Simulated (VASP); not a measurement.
# MgO (P6_3/mmc) in VASP: further runs, part 2 of 2

VASP 6.6.1. Earlier steps stand in the parts before.

**5. Single point, LDA**

File INCAR:

```
SYSTEM = MgO
PREC = Accurate
ENCUT = 600
EDIFF = 1E-6
ISMEAR = 0
SIGMA = 0.05
LREAL = .FALSE.
LASPH = .TRUE.
NELM = 120
ALGO = Normal
ISIF = 2
LWAVE = .FALSE.
LCHARG = .FALSE.
GGA = CA
NBANDS = 24
GGA_COMPAT = .FALSE.
```

File KPOINTS:

```
Automatic mesh
0
G
  12 12 6
  0 0 0
```

File POSCAR:

```
MgO
1.0
    3.5341423990      0.0000000000      0.0000000000
   -1.7670711995      3.0606570981      0.0000000000
    0.0000000000      0.0000000000      4.0658705033
Mg O
2 2
Direct
    0.6666666667      0.3333333333      0.7500000000
    0.3333333333      0.6666666667      0.2500000000
    0.6666666667      0.3333333333      0.2500000000
    0.3333333333      0.6666666667      0.7500000000
```

Potentials or basis: VASP PAW LDA potentials, release 64 (Mg_sv, O).

The run is started by

```
> cat potpaw_LDA.64/Mg_sv/POTCAR potpaw_LDA.64/O/POTCAR > POTCAR
> mpirun -np 1 vasp_std > vasp.out
```

OUTCAR:

```text
SYSTEM = MgO
   PREC = Accurate
   ENCUT = 600
   EDIFF = 1E-6
   ISMEAR = 0
   LREAL = .FALSE.
   LASPH = .TRUE.
   NELM = 120
   ISIF = 2
   GGA = CA

 ion  position               nearest neighbor table
   1  0.667  0.333  0.750-   3 2.03   3 2.03   4 2.04   4 2.04   4 2.04
   2  0.333  0.667  0.250-   4 2.03   4 2.03   3 2.04   3 2.04   3 2.04
   3  0.667  0.333  0.250-   1 2.03   1 2.03   2 2.04   2 2.04   2 2.04
   4  0.333  0.667  0.750-   2 2.03   2 2.03   1 2.04   1 2.04   1 2.04

  LATTYP: Found a hexagonal cell.
 ALAT       =     3.5341423990
 C/A-ratio  =     1.1504546349

  Lattice vectors:

 A1 = (   3.5341423990,   0.0000000000,   0.0000000000)
 A2 = (  -1.7670711995,   3.0606570981,   0.0000000000)
 A3 = (   0.0000000000,   0.0000000000,   4.0658705033)

Analysis of symmetry for initial positions (statically):
=====================================================================
 Subroutine PRICEL returns:
 Original cell was already a primitive cell.

 Routine SETGRP: Setting up the symmetry group for a
 hexagonal supercell.

 Subroutine GETGRP returns: Found 24 space group operations
 (whereof 12 operations were pure point group operations)
[... 173 lines left out ...]
 cond. band min:       4.7458308553   @ k =   0.0000   0.0000   0.0000
 fundamental gap:      3.3936870450
 Fermi energy:         1.6636462480

 k-point     1 :       0.0000    0.0000    0.0000
  band No.  band energies     occupation
      1     -69.8586      2.00000
      2     -69.8434      2.00000
      3     -37.3870      2.00000
      4     -37.3817      2.00000
      5     -37.3817      2.00000
      6     -37.3486      2.00000
[... 637 lines left out ...]
     23      15.4923      0.00000
     24      16.0048      0.00000

 [... further k-points ...]

------------------------ aborting loop because EDIFF is reached ----------------------------------------

  FORCE on cell =-STRESS in cart. coord.  units (eV):
  Direction    XX          YY          ZZ          XY          YZ          ZX
  --------------------------------------------------------------------------------------
  -------------------------------------------------------------------------------------
  Total       -1.5040137     -1.5040137      0.5696890      0.0000000      0.0000000      0.0000000
  in kB      -54.7911132    -54.7911132     20.7537295      0.0000000      0.0000000      0.0000000
  external PRESSURE =     -29.6094990 kB  Pullay stress =       0.0000000 kB

 VOLUME and BASIS-vectors are now :
 -----------------------------------------------------------------------------
  energy-cutoff  :      600.00
  volume of cell :       43.98
      direct lattice vectors                 reciprocal lattice vectors
     3.534142399  0.000000000  0.000000000     0.282954077  0.163363612  0.000000000
    -1.767071199  3.060657098  0.000000000     0.000000000  0.326727225  0.000000000
     0.000000000  0.000000000  4.065870503     0.000000000  0.000000000  0.245949791

 POSITION                                       TOTAL-FORCE (eV/Angst)
 -----------------------------------------------------------------------------------
      1.76707      1.02022      3.04940         0.000000     -0.000000      0.000000
     -0.00000      2.04044      1.01647        -0.000000      0.000000      0.000000
      1.76707      1.02022      1.01647        -0.000000      0.000000      0.000000
     -0.00000      2.04044      3.04940         0.000000     -0.000000      0.000000
 -----------------------------------------------------------------------------------
    total drift:                                0.000000     -0.000000      0.000000

  FREE ENERGIE OF THE ION-ELECTRON SYSTEM (eV)
  ---------------------------------------------------
  free  energy   TOTEN  =       -26.1380079167 eV

  energy  without entropy=      -26.1380079167  energy(sigma->0) =      -26.13800792
```

OSZICAR:

```text
N       E                     dE             d eps       ncg     rms          rms(c)
DAV:   1     0.354578017622E+03    0.35458E+03   -0.22674E+04  3872   0.171E+03
DAV:   2     0.355678020691E+01   -0.35102E+03   -0.33903E+03  4312   0.505E+02
DAV:   3    -0.277072933983E+02   -0.31264E+02   -0.30705E+02  6168   0.116E+02
DAV:   4    -0.301779217074E+02   -0.24706E+01   -0.24658E+01  3856   0.310E+01
DAV:   5    -0.302694539238E+02   -0.91532E-01   -0.91526E-01  4464   0.460E+00    0.127E+01
DAV:   6    -0.263168297791E+02    0.39526E+01   -0.10007E+01  4112   0.204E+01    0.424E+00
DAV:   7    -0.262158619823E+02    0.10097E+00   -0.43494E-01  4312   0.461E+00    0.244E+00
DAV:   8    -0.261413122168E+02    0.74550E-01   -0.14141E-01  4144   0.290E+00    0.493E-01
DAV:   9    -0.261377742272E+02    0.35380E-02   -0.12587E-02  5080   0.770E-01    0.122E-01
DAV:  10    -0.261380235920E+02   -0.24936E-03   -0.82612E-04  4072   0.184E-01    0.299E-02
DAV:  11    -0.261380119217E+02    0.11670E-04   -0.27131E-05  4184   0.393E-02    0.195E-02
DAV:  12    -0.261380079131E+02    0.40087E-05   -0.96499E-06  4168   0.335E-02    0.295E-03
DAV:  13    -0.261380079167E+02   -0.35825E-08   -0.99271E-07  2544   0.789E-03
   1 F= -.26138008E+02 E0= -.26138008E+02  d E =-.454349E-21
```

stdout:

```text
POSCAR found type information on POSCAR MgO
 POSCAR found :  2 types and       4 ions
 scaLAPACK will be used
 LDA part: xc-table for (Slater(with rela. corr.)+CA(PZ))
 , standard interpolation
 POSCAR, INCAR and KPOINTS ok, starting setup
 FFT: planning ... GRIDC
 FFT: planning ... GRID_SOFT
 FFT: planning ... GRID
 WAVECAR not read
 entering main loop
```

Run time: 31 s. Hardware: 1 thread of Intel Xeon 6975P-C (Granite Rapids), shared host; peak memory 0.19 GiB.

What came out:

```
Free energy            : -26.1380 eV
Pressure               : -3.0 GPa
Band gap on the k mesh : 3.39 eV, direct
```

Stress tensor (GPa, compression positive):
```
-5.48  0.00  0.00
 0.00 -5.48  0.00
 0.00  0.00  2.08
```

Levels at points of the mesh, in eV from the valence-band top:
```csv
k point,band 12,band 13,band 14,band 15,band 16,band 17,band 18,band 19,band 20,band 21
"(0.00, 0.00, 0.00)",-1.76,-1.76,-0.71,-0.71,0.00,3.39,9.50,12.07,12.07,12.50
"(0.50, 0.00, 0.00)",-2.39,-2.32,-1.79,-1.28,-0.37,6.79,9.07,10.02,11.99,12.83
"(0.00, 0.00, 0.50)",-2.43,-1.26,-1.26,-1.26,-1.26,6.43,6.43,12.42,12.42,12.42
"(0.50, 0.00, 0.50)",-3.89,-1.51,-1.51,-0.75,-0.75,7.23,7.23,11.90,11.90,13.76
```

Caveat: the cutoff is under 1.25 times the usual one of these potentials, so pressure, stress and relaxed cells hold a basis-set (Pulay) error. A k mesh can miss the band edges.

**6. Single point, LDA**

File INCAR:

```
  PREC = Accurate
  ENCUT = 600
  EDIFF = 1E-6
  ISMEAR = 0
  SIGMA = 0.05
  LREAL = False
  LASPH = True
  NELM = 120
  ALGO = Normal
  ISIF = 2
  LWAVE = False
  LCHARG = False
  NBANDS = 24
  GGA_COMPAT = False
```

File KPOINTS:

```
regular mesh
0
Gamma
  12 12 6
```

File POSCAR:

```
MgO
1.0
    3.4301361268      0.0000000000      0.0000000000
   -1.7150680634      2.9705850243      0.0000000000
    0.0000000000      0.0000000000      4.3161737560
Mg O
2 2
Direct
    0.6666666667      0.3333333333      0.7500000000
    0.3333333333      0.6666666667      0.2500000000
    0.6666666667      0.3333333333      0.2500000000
    0.3333333333      0.6666666667      0.7500000000
```

Potentials or basis: VASP PAW LDA potentials, release 64 (Mg_sv, O).

The run is started by

```
> cat potpaw_LDA.64/Mg_sv/POTCAR potpaw_LDA.64/O/POTCAR > POTCAR
> mpirun -np 1 vasp_std > vasp.out
```

It took 30 s on 1 thread of Intel Xeon 6975P-C (Granite Rapids), shared host; peak memory 0.19 GiB.

The run converged. Its results:

```yaml
Free_energy: -26.1268 eV
Pressure: -3.4 GPa
Band_gap_on_the_k_mesh: 3.29 eV, direct
```

Stress tensor (GPa, compression positive):
```
-0.76  0.00  0.00
 0.00 -0.76  0.00
 0.00  0.00 -8.75
```

Levels at points of the mesh, in eV from the valence-band top:
```
           k point  band 13  band 14  band 15  band 16  band 17  band 18  band 19  band 20
(0.00, 0.00, 0.00)    -1.74    -0.93    -0.93     0.00     3.29     9.08    11.58    12.54
(0.50, 0.00, 0.00)    -2.33    -2.21    -1.35    -0.70     6.88     8.78     9.28    11.83
(0.00, 0.00, 0.50)    -1.35    -1.35    -1.35    -1.35     6.26     6.26    12.91    12.91
(0.50, 0.00, 0.50)    -1.60    -1.60    -0.94    -0.94     7.07     7.07    11.64    11.64
```

Caveat: the cutoff is under 1.25 times the usual one of these potentials, so pressure, stress and relaxed cells hold a basis-set (Pulay) error. A k mesh can miss the band edges.

**7. Summary**

```tsv
cell	gap on the mesh (eV)	pressure (GPa)
a = 3.680, b = 3.680, c = 3.749 Å, angles 90.0, 90.0, 120.0°, 4 atoms	3.41	5.8
a = 3.585, b = 3.585, c = 3.952 Å, angles 90.0, 90.0, 120.0°, 4 atoms	3.44	-1.1
a = 3.756, b = 3.756, c = 3.601 Å, angles 90.0, 90.0, 120.0°, 4 atoms	3.23	14.5
a = 3.534, b = 3.534, c = 4.066 Å, angles 90.0, 90.0, 120.0°, 4 atoms	3.39	-3.0
a = 3.430, b = 3.430, c = 4.316 Å, angles 90.0, 90.0, 120.0°, 4 atoms	3.29	-3.4
```

Alike in all rows: task single point; level LDA; potentials or basis VASP PAW LDA potentials, release 64 (Mg_sv, O); no spin polarisation; k mesh 12 × 12 × 6; cutoff (eV) 600; smearing gaussian 0.05 eV.

Caveats: the cutoff is under 1.25 times the usual one of these potentials, so pressure, stress and relaxed cells hold a basis-set (Pulay) error.

Absolute energies hang on the potentials; compare differences alone.

A closer look at the VASP input:

There is a fault in the input of the VASP runs behind these results. With these potentials the plane-wave cutoff is too low for an accurate stress. An incomplete basis shows most in the stress, where it acts as a false pressure (Pulay stress), and so also in a relaxed cell. The usual choice for stresses is about 1.3 times the largest ENMAX.

The runs in the next table were repeated with the change shown and all else as before. Rows with the same label are different runs.

| run | change | quantity | first run | second run |
| --- | --- | --- | --- | --- |
| MgO, LDA, 12×12×6 mesh, Mg_sv; its input isn't in this part, but step 7 uses its results | ENCUT 600 → 650 | pressure (GPa) | 14.49 | 14.16 |
| step 5: MgO, LDA, 12×12×6 mesh, Mg_sv, GGA CA | ENCUT 600 → 650 | pressure (GPa) | -2.96 | -3.29 |
| MgO, LDA, 12×12×6 mesh, Mg_sv; its input isn't in this part, but step 7 uses its results | ENCUT 600 → 650 | pressure (GPa) | -1.07 | -1.40 |
| step 6: MgO, LDA, 12×12×6 mesh, Mg_sv | ENCUT 600 → 650 | pressure (GPa) | -3.42 | -3.75 |
| MgO, LDA, 12×12×6 mesh, Mg_sv; its input isn't in this part, but step 7 uses its results | ENCUT 600 → 650 | pressure (GPa) | 5.80 | 5.48 |

As far as this setting goes, the second runs' values are the better ones. The other settings and the input cells are as before, and weren't tested. What the text above works out from the first values needs another look.

All runs used VASP 6.6.1, the later ones in a build with local bug fixes that don't change this comparison. The second runs took 36 s to 84 s each on one core of an Intel Xeon, on a shared host.
